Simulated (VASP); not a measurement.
# AlC6 (Pm-3m) in VASP: a series of runs

Runs on AlC6. Level: PBE. Tasks: single point, relaxation of cell and atoms.

Everything below comes from runs of VASP 6.6.1. Logs are shortened: lines on timing, memory, paths and dates and some standing lists are left out, and cuts for length are marked.

### 1 The cell of the first run

Symmetry: Pm-3m, No. 221, cubic system. Conventional cell: a = 3.884 Å, b = 3.884 Å, c = 3.884 Å, α = 90.00°, β = 90.00°, γ = 90.00°. Around Al (site symmetry m-3m) lie 24 C at 2.83 Å. C (site symmetry 4mm) has 1 C at 1.36 Å as nearest neighbours.

The cell was built by a generator and needn't be a form met in nature.

### 2 Single point, PBE (species swapped into the SiB6 type (Pm-3m, No. 221))

Input file INCAR:

```
SYSTEM = AlC6
ALGO     = Normal         ! electronic algorithm
EDIFF    = 1E-7           ! SCF threshold, eV
ENCUT    = 520            ! plane-wave cutoff, eV
GGA      = PE             ! functional
ISIF     = 2              ! what is computed and relaxed
ISMEAR   = 0              ! smearing method
LASPH    = .TRUE.         ! aspherical terms in the spheres
LCHARG   = .TRUE.         ! write CHGCAR
LELF     = .TRUE.         ! ELF
LREAL    = .FALSE.        ! projectors in reciprocal space
LVHAR    = .TRUE.       
LWAVE    = .FALSE.        ! write WAVECAR
NBANDS   = 22             ! bands
NELM     = 100            ! most SCF steps
PREC     = Accurate       ! precision mode
SIGMA    = 0.1            ! smearing width, eV
```

Input file KPOINTS:

```
k-points
0
G
  10 10 10
  0 0 0
```

Input file POSCAR:

```
AlC6
1.0
    3.8839004941      0.0000000000      0.0000000000
    0.0000000000      3.8839004941      0.0000000000
    0.0000000000      0.0000000000      3.8839004941
Al C
1 6
Direct
    0.0000000000      0.0000000000      0.0000000000
    0.1754397870      0.5000000000      0.5000000000
    0.5000000000      0.1754397870      0.5000000000
    0.8245602130      0.5000000000      0.5000000000
    0.5000000000      0.8245602130      0.5000000000
    0.5000000000      0.5000000000      0.1754397870
    0.5000000000      0.5000000000      0.8245602130
```

Potentials or basis: VASP PAW PBE potentials, release 64 (Al, C).

On the command line:

```
> cat potpaw_PBE.64/Al/POTCAR potpaw_PBE.64/C/POTCAR > POTCAR
> mpirun -np 1 vasp_std > vasp.out
```

OUTCAR:

```text
SYSTEM = AlC6
   EDIFF = 1E-7
   ENCUT = 520
   GGA = PE
   ISIF = 2
   ISMEAR = 0
   LASPH = .TRUE.
   LREAL = .FALSE.
   NELM = 100
   PREC = Accurate

 ion  position               nearest neighbor table
   1  0.000  0.000  0.000-
   2  0.175  0.500  0.500-   4 1.36   3 1.78   5 1.78   6 1.78   7 1.78
   3  0.500  0.175  0.500-   5 1.36   4 1.78   2 1.78   6 1.78   7 1.78
   4  0.825  0.500  0.500-   2 1.36   3 1.78   5 1.78   6 1.78   7 1.78
   5  0.500  0.825  0.500-   3 1.36   2 1.78   4 1.78   6 1.78   7 1.78
   6  0.500  0.500  0.175-   7 1.36   3 1.78   4 1.78   5 1.78   2 1.78
   7  0.500  0.500  0.825-   6 1.36   3 1.78   4 1.78   5 1.78   2 1.78

  LATTYP: Found a simple cubic cell.
 ALAT       =     3.8839004941

  Lattice vectors:

 A1 = (   3.8839004941,   0.0000000000,   0.0000000000)
 A2 = (   0.0000000000,   3.8839004941,   0.0000000000)
 A3 = (   0.0000000000,   0.0000000000,   3.8839004941)

Analysis of symmetry for initial positions (statically):
=====================================================================
 Subroutine PRICEL returns:
 Original cell was already a primitive cell.

 Routine SETGRP: Setting up the symmetry group for a
 simple cubic supercell.

 Subroutine GETGRP returns: Found 48 space group operations
 (whereof 48 operations were pure point group operations)
 out of a pool of 48 trial point group operations.

The static configuration has the point symmetry O_h .

Analysis of symmetry for dynamics (positions and initial velocities):
=====================================================================
 Subroutine PRICEL returns:
 Original cell was already a primitive cell.

 Routine SETGRP: Setting up the symmetry group for a
 simple cubic supercell.

 Subroutine GETGRP returns: Found 48 space group operations
 (whereof 48 operations were pure point group operations)
 out of a pool of 48 trial point group operations.

The dynamic configuration has the point symmetry O_h .

 Subroutine INISYM returns: Found 48 space group operations
 (whereof 48 operations are pure point group operations),
 and found     1 'primitive' translations

----------------------------------------------------------------------------------------

                                     Primitive cell

  volume of cell :      58.5874

  direct lattice vectors                    reciprocal lattice vectors
     3.883900494  0.000000000  0.000000000     0.257473126  0.000000000  0.000000000
     0.000000000  3.883900494  0.000000000     0.000000000  0.257473126  0.000000000
     0.000000000  0.000000000  3.883900494     0.000000000  0.000000000  0.257473126

  length of vectors
     3.883900494  3.883900494  3.883900494     0.257473126  0.257473126  0.257473126

  position of ions in fractional coordinates (direct lattice)
     0.000000000  0.000000000  0.000000000
     0.175439787  0.500000000  0.500000000
     0.500000000  0.175439787  0.500000000
     0.824560213  0.500000000  0.500000000
     0.500000000  0.824560213  0.500000000
     0.500000000  0.500000000  0.175439787
     0.500000000  0.500000000  0.824560213

  ion indices of the primitive-cell ions
   primitive index   ion index
                 1           1
                 2           2
                 3           3
                 4           4
                 5           5
                 6           6
                 7           7

----------------------------------------------------------------------------------------

 KPOINTS: k-points

Automatic generation of k-mesh.
 Grid dimensions read from file:
 generate k-points for:   10   10   10

 Generating k-lattice:

  Cartesian coordinates                     Fractional coordinates (reciprocal lattice)
     0.025747313  0.000000000  0.000000000     0.100000000  0.000000000  0.000000000
     0.000000000  0.025747313  0.000000000     0.000000000  0.100000000  0.000000000
     0.000000000  0.000000000  0.025747313     0.000000000  0.000000000  0.100000000

  Length of vectors
     0.025747313  0.025747313  0.025747313

  Shift w.r.t. Gamma in fractional coordinates (k-lattice)
     0.000000000  0.000000000  0.000000000

 Subroutine IBZKPT returns following result:
 ===========================================

 Found     56 irreducible k-points:

 Following reciprocal coordinates:
            Coordinates               Weight
  0.000000  0.000000  0.000000      1.000000
  0.100000  0.000000  0.000000      6.000000
  0.200000  0.000000  0.000000      6.000000
  0.300000  0.000000  0.000000      6.000000
  0.400000  0.000000  0.000000      6.000000
  0.500000  0.000000  0.000000      3.000000
[... 16 lines left out ...]
  0.200000  0.100000  0.100000     24.000000
  0.300000  0.100000  0.100000     24.000000
 [... further k-points ...]
   k-points           NKPTS =     56   k-points in BZ     NKDIM =     56   number of bands    NBANDS=     22
   number of dos      NEDOS =    301   number of ions     NIONS =      7
   total plane-waves  NPLWV =  27000
   dimension x,y,z NGX =    30 NGY =   30 NGZ =   30
   dimension x,y,z NGXF=    60 NGYF=   60 NGZF=   60
   ions per type =               1   6
   NGX,Y,Z   is equivalent  to a cutoff of  12.84, 12.84, 12.84 a.u.
   NGXF,Y,Z  is equivalent  to a cutoff of  25.68, 25.68, 25.68 a.u.
 SYSTEM =  AlC6
   PREC   = accura    normal or accurate (medium, high low for compatibility)
   ISTART =      0    job   : 0-new  1-cont  2-samecut
   ICHARG =      2    charge: 1-file 2-atom 10-const
   ISPIN  =      1    spin polarized calculation?
   LNONCOLLINEAR =      F non collinear calculations
   LSORBIT =      F    spin-orbit coupling
   LASPH  =      T    aspherical Exc in radial PAW
   ENCUT  =  520.0 eV  38.22 Ry    6.18 a.u.   7.22  7.22  7.22*2*pi/ulx,y,z
   NELM   =    100;   NELMIN=  2; NELMDL= -5     # of ELM steps
   EDIFF  = 0.1E-06   stopping-criterion for ELM
   LREAL  =      F    real-space projection
   EDIFFG = 0.1E-05   stopping-criterion for IOM
   NSW    =      0    number of steps for IOM
   IBRION =     -1    ionic relax: 0-MD 1-quasi-New 2-CG
   NFREE  =      0    steps in history (QN), initial steepest desc. (CG)
   ISIF   =      2    stress and relaxation
   ISYM   =      2    0-nonsym 1-usesym 2-fastsym
   POTIM  = 0.5000    time-step for ionic-motion
   TEBEG  =    0.0;   TEEND  =   0.0 temperature during run
   PSTRESS=    0.0 pullay stress
   NELECT =      27.0000    total number of electrons
   NUPDOWN=      -1.0000    fix difference up-down
   EMIN   =  10.00;   EMAX   =-10.00  energy-range for DOS
   EFERMI =   0.00;   METHOD = LEGACY
   ISMEAR =     0;   SIGMA  =   0.10  broadening in eV -4-tet -1-fermi 0-gaus
   EFERMI_NEDOS =   21; number of points for ismear=-14 and -15
   IALGO  =     38    algorithm
   IMIX   =      4    mixing-type and parameters
     AMIX     =   0.40;   BMIX     =  1.00
     AMIX_MAG =   1.60;   BMIX_MAG =  1.00
  volume/ion in A,a.u.               =       8.37        56.48
  Fermi-wavevector in a.u.,A,eV,Ry     =   1.264527  2.389609 21.756092  1.599028
  Thomas-Fermi vector in A             =   2.397827
   LORBIT       =      0    0 simple, 1 ext, 2 COOP (PROOUT), +10 PAW based schemes
   GGA     = PE    functional components
   LHFCALC =     F    Hartree Fock is set to
   AEXX    =    0.0000 exact exchange contribution
   IVDW    =     0    specifies the selected vdW correction
   LEPSILON=     F    determine dielectric tensor
   LRPA    =     F    only Hartree local field effects (RPA)
 non-spin polarized calculation
 Gauss-broadening in eV      SIGMA  =   0.10
  energy-cutoff  :      520.00
  volume of cell :       58.59
 maximum number of plane-waves:      1600
 NGX is ok and might be reduce to    30
   NGX = 15   NGY = 15   NGZ = 15

 number of electron      26.9999997 magnetization

 Free energy of the ion-electron system (eV)
  ---------------------------------------------------
  ext. energy  EPLUGINS =         0.00000000
  ---------------------------------------------------
  free energy    TOTEN  =       -41.94908868 eV

  energy without entropy =      -41.93890901  energy(sigma->0) =      -41.94399884

 E-fermi :   9.0871     XC(G=0): -11.6153

 val. band max:        9.0619801058   @ k =   0.3000   0.2000   0.1000
 cond. band min:       9.1032949052   @ k =   0.3000   0.2000   0.0000
 fundamental gap:      0.0413147993
 Fermi energy:         9.0871042276

 k-point     1 :       0.0000    0.0000    0.0000
  band No.  band energies     occupation
      1     -13.0343      2.00000
      2      -5.7873      2.00000
      3      -5.7873      2.00000
      4      -4.4207      2.00000
      5      -3.9428      2.00000
      6      -3.9428      2.00000
[... 14 lines left out ...]
     21      15.5522      0.00000
     22      15.5522      0.00000

 k-point     2 :       0.1000    0.0000    0.0000
  band No.  band energies     occupation
      1     -12.9878      2.00000
      2      -6.2069      2.00000
      3      -5.7779      2.00000
      4      -4.6962      2.00000
      5      -3.8937      2.00000
      6      -3.8937      2.00000
[... 14 lines left out ...]
     21      15.3321      0.00000
     22      15.3321      0.00000

 k-point     3 :       0.2000    0.0000    0.0000
  band No.  band energies     occupation
      1     -12.8576      2.00000
      2      -7.0281      2.00000
      3      -5.7530      2.00000
      4      -4.7654      2.00000
      5      -3.7566      2.00000
      6      -3.7566      2.00000
[... 14 lines left out ...]
     21      14.8270      0.00000
     22      14.8270      0.00000
[... 476 lines left out ...]
 k-point    23 :       0.2000    0.1000    0.1000
  band No.  band energies     occupation
      1     -12.7644      2.00000
      2      -6.9926      2.00000
      3      -6.2327      2.00000
      4      -5.4739      2.00000
      5      -3.1187      2.00000
      6      -2.9605      2.00000
[... 14 lines left out ...]
     21      14.3557      0.00000
     22      14.6602      0.00000

 k-point    24 :       0.3000    0.1000    0.1000
  band No.  band energies     occupation
      1     -12.5809      2.00000
      2      -7.7443      2.00000
      3      -6.1747      2.00000
      4      -5.4300      2.00000
      5      -2.9513      2.00000
      6      -2.8037      2.00000
[... 14 lines left out ...]
     21      13.8016      0.00000
     22      14.3287      0.00000

 [... further k-points ...]

------------------------ aborting loop because EDIFF is reached ----------------------------------------

  FORCE on cell =-STRESS in cart. coord.  units (eV):
  Direction    XX          YY          ZZ          XY          YZ          ZX
  --------------------------------------------------------------------------------------
  -------------------------------------------------------------------------------------
  Total        0.0049920      0.0049920      0.0049920      0.0000000      0.0000000     -0.0000000
  in kB        0.1365143      0.1365143      0.1365143      0.0000000      0.0000000     -0.0000000
  external PRESSURE =       0.1365143 kB  Pullay stress =       0.0000000 kB

 VOLUME and BASIS-vectors are now :
 -----------------------------------------------------------------------------
  energy-cutoff  :      520.00
  volume of cell :       58.59
      direct lattice vectors                 reciprocal lattice vectors
     3.883900494  0.000000000  0.000000000     0.257473126  0.000000000  0.000000000
     0.000000000  3.883900494  0.000000000     0.000000000  0.257473126  0.000000000
     0.000000000  0.000000000  3.883900494     0.000000000  0.000000000  0.257473126

 POSITION                                       TOTAL-FORCE (eV/Angst)
 -----------------------------------------------------------------------------------
      0.00000      0.00000      0.00000        -0.000000      0.000000     -0.000000
      0.68139      1.94195      1.94195         0.031916      0.000000     -0.000000
      1.94195      0.68139      1.94195        -0.000000      0.031916     -0.000000
      3.20251      1.94195      1.94195        -0.031916      0.000000     -0.000000
      1.94195      3.20251      1.94195         0.000000     -0.031916     -0.000000
      1.94195      1.94195      0.68139        -0.000000     -0.000000      0.031916
      1.94195      1.94195      3.20251        -0.000000      0.000000     -0.031916
 -----------------------------------------------------------------------------------
    total drift:                                0.000000      0.000000     -0.000000

  FREE ENERGIE OF THE ION-ELECTRON SYSTEM (eV)
  ---------------------------------------------------
  free  energy   TOTEN  =       -41.9490886775 eV

  energy  without entropy=      -41.9389090076  energy(sigma->0) =      -41.94399884
```

It took 38 s on 1 thread of Intel Xeon 6975P-C (Granite Rapids), shared host; peak memory 0.19 GiB.

What came out:

- Free energy: -41.9491 eV
- Pressure: 0.0 GPa
- Largest force: 0.032 eV/Å
- Band gap on the k mesh: none (metal or under the smearing width)

Forces in eV/Å, atoms in the order of the input:
```
Al   0.000  0.000  0.000
C    0.032  0.000  0.000
C    0.000  0.032  0.000
C   -0.032  0.000  0.000
C    0.000 -0.032  0.000
C    0.000  0.000  0.032
C    0.000  0.000 -0.032
```

Levels at points of the mesh, in eV from the Fermi level:
```
           k point  band 9  band 10  band 11  band 12  band 13  band 14  band 15  band 16  band 17  band 18
(0.00, 0.00, 0.00)   -4.18    -4.18    -3.63    -3.39    -3.39    -3.39    -0.41    -0.41    -0.41     3.17
(0.50, 0.00, 0.00)   -7.74    -4.44    -4.04    -3.87    -1.78    -1.78     0.96     1.24     3.34     4.30
(0.50, 0.50, 0.00)   -7.53    -7.53    -2.78    -2.78    -1.36     0.52     0.69     2.12     2.37     3.60
(0.50, 0.50, 0.50)   -7.90    -7.90    -3.96     0.63     0.63     0.63     0.90     0.90     3.86     3.86
```

### 3 Relaxation of cell and atoms, PBE (species swapped into the SiB6 type (Pm-3m, No. 221))

Input file INCAR:

```
SYSTEM = AlC6
PREC = Accurate
ENCUT = 600
EDIFF = 1E-6
ISMEAR = 0
SIGMA = 0.1
LREAL = .FALSE.
LASPH = .TRUE.
NELM = 100
ALGO = Fast
ISIF = 3
LWAVE = .FALSE.
LCHARG = .FALSE.
GGA = PE
IBRION = 2
NSW = 100
EDIFFG = -0.01
```

Input file KPOINTS:

```
Automatic mesh
0
G
  10 10 10
  0 0 0
```

Input file POSCAR:

```
AlC6
1.0
    3.8996708000      0.0000000000      0.0000000000
    0.0000000000      3.8996708000      0.0000000000
    0.0000000000      0.0000000000      3.8996708000
Al C
1 6
Direct
    0.0000000000      0.0000000000      0.0000000000
    0.1729341441      0.5000000000      0.5000000000
    0.5000000000      0.1729341441      0.5000000000
    0.8270658559      0.5000000000      0.5000000000
    0.5000000000      0.8270658559      0.5000000000
    0.5000000000      0.5000000000      0.1729341441
    0.5000000000      0.5000000000      0.8270658559
```

Potentials or basis: VASP PAW PBE potentials, release 64 (Al, C).

On the command line:

```
> cat potpaw_PBE.64/Al/POTCAR potpaw_PBE.64/C/POTCAR > POTCAR
> mpirun -np 1 vasp_std > vasp.out
```

It took 77 s on 1 thread of Intel Xeon 6975P-C (Granite Rapids), shared host; peak memory 0.21 GiB.

Results (log left out):

```
Free energy                            : -41.9574 eV
Relaxed volume                         : 8.35 Å³/atom
Relaxed cell                           : a = 3.881 Å, b = 3.881 Å, c = 3.881 Å, α = 90.00°, β = 90.00°, γ = 90.00°
Space group after relaxing (to 0.05 Å) : Pm-3m (No. 221)
Energy gained by relaxing              : 2.9 meV/atom
Ionic steps                            : 5
Pressure after relaxing                : 0.0 GPa
Largest force after relaxing           : 0.008 eV/Å
```

Forces in eV/Å, atoms in the order of the input:
```
Al   0.000  0.000  0.000
C    0.008  0.000  0.000
C    0.000  0.008  0.000
C   -0.008  0.000  0.000
C    0.000 -0.008  0.000
C    0.000  0.000  0.008
C    0.000  0.000 -0.008
```

The path:
| step | energy change (eV) | largest force (eV/Å) | pressure (GPa) | volume (Å³) |
| --- | --- | --- | --- | --- |
| 1 | 0.0000 | 0.6050 | -0.53 | 59.30 |
| 2 | 0.0698 | 1.3436 | -5.75 | 59.06 |
| 3 | -0.0147 | 0.0154 | -2.25 | 59.24 |
| 4 | -0.0198 | 0.0104 | 0.46 | 58.34 |
| 5 | -0.0200 | 0.0076 | 0.02 | 58.48 |

Final structure:
```yaml
crystal:
  lattice:
    - [3.88150, 0.00000, 0.00000]
    - [0.00000, 3.88150, 0.00000]
    - [0.00000, 0.00000, 3.88150]
  atoms:
    - { symbol: Al, position: [0.00000, 0.00000, 0.00000] }
    - { symbol: C, position: [0.17561, 0.50000, 0.50000] }
    - { symbol: C, position: [0.50000, 0.17561, 0.50000] }
    - { symbol: C, position: [0.82439, 0.50000, 0.50000] }
    - { symbol: C, position: [0.50000, 0.82439, 0.50000] }
    - { symbol: C, position: [0.50000, 0.50000, 0.17561] }
    - { symbol: C, position: [0.50000, 0.50000, 0.82439] }
```

Levels at points of the mesh, in eV from the Fermi level:
```csv
k point,band 10,band 11,band 12,band 13,band 14,band 15,band 16,band 17
"(0.00, 0.00, 0.00)",-4.20,-3.63,-3.40,-3.40,-3.40,-0.40,-0.40,-0.40
"(0.50, 0.00, 0.00)",-4.44,-4.07,-3.87,-1.78,-1.78,0.97,1.24,3.36
"(0.50, 0.50, 0.00)",-7.55,-2.79,-2.79,-1.36,0.53,0.70,2.11,2.37
"(0.50, 0.50, 0.50)",-7.92,-3.97,0.64,0.64,0.64,0.92,0.92,3.85
```

Caveat: the bands computed are all filled at some k points, so no gap is given.

### 4 Single point, PBE (species swapped into the SiB6 type (Pm-3m, No. 221))

Input file INCAR:

```
ALGO = Fast
EDIFF = 1E-6
ENCUT = 520
GGA = PE
ISIF = 2
ISMEAR = 0
LASPH = True
LCHARG = False
LREAL = False
LWAVE = False
NBANDS = 22
NELM = 100
PREC = Accurate
SIGMA = 0.1
```

Input file KPOINTS:

```
k-points
0
Gamma
  4 4 4
```

Input file POSCAR:

```
AlC6
1.0
    4.7317923700      0.0000000000      0.0000000000
    0.0000000000      4.7317923700      0.0000000000
    0.0000000000      0.0000000000      4.7317923700
Al C
1 6
Direct
    0.0000000000      0.0000000000      0.0000000000
    0.2099999900      0.5000000000      0.5000000000
    0.5000000000      0.2099999900      0.5000000000
    0.7900000100      0.5000000000      0.5000000000
    0.5000000000      0.7900000100      0.5000000000
    0.5000000000      0.5000000000      0.2099999900
    0.5000000000      0.5000000000      0.7900000100
```

On the command line:

```
> cat potpaw_PBE.64/Al/POTCAR potpaw_PBE.64/C/POTCAR > POTCAR
> mpirun -np 1 vasp_std > vasp.out
```

Run time: 11 s. Hardware: 1 thread of Intel Xeon 6975P-C (Granite Rapids), shared host; peak memory 0.19 GiB.

Results (log left out):

```
Free energy            : -35.2771 eV
Pressure               : -16.8 GPa
Largest force          : 1.282 eV/Å
Band gap on the k mesh : none (metal or under the smearing width)
```

Forces on the atoms (eV/Å):
```
Al   0.000  0.000  0.000
C    1.282  0.000  0.000
C    0.000  1.282  0.000
C   -1.282  0.000  0.000
C    0.000 -1.282  0.000
C    0.000  0.000  1.282
C    0.000  0.000 -1.282
```

Levels at points of the mesh, in eV from the Fermi level:
```
           k point  band 9  band 10  band 11  band 12  band 13  band 14  band 15  band 16  band 17  band 18
(0.00, 0.00, 0.00)   -3.49    -3.49    -3.41    -0.25    -0.25    -0.25     0.22     0.22     0.22     2.84
(0.50, 0.00, 0.00)   -4.53    -3.98    -3.46    -2.42    -0.74     0.19     0.19     1.58     2.33     2.33
(0.50, 0.50, 0.00)   -4.44    -4.44    -3.30    -2.59    -1.40    -0.65    -0.65     2.09     2.29     2.29
(0.50, 0.50, 0.50)   -4.48    -4.48    -3.70    -3.27    -3.27    -0.16     2.21     2.21     2.23     2.23
```

Caveat: so large a pressure means that the cell lies far from this level's equilibrium, or that cutoff or potentials fall short; forces of over 1 eV/Å show positions far from the minimum, so gaps and moduli don't describe the material at rest.

[end of part 1 of 2]

The «fundamental gap» in VASP's log is the distance between the sampled levels on either side of the Fermi energy, which even a metal has on a finite mesh.
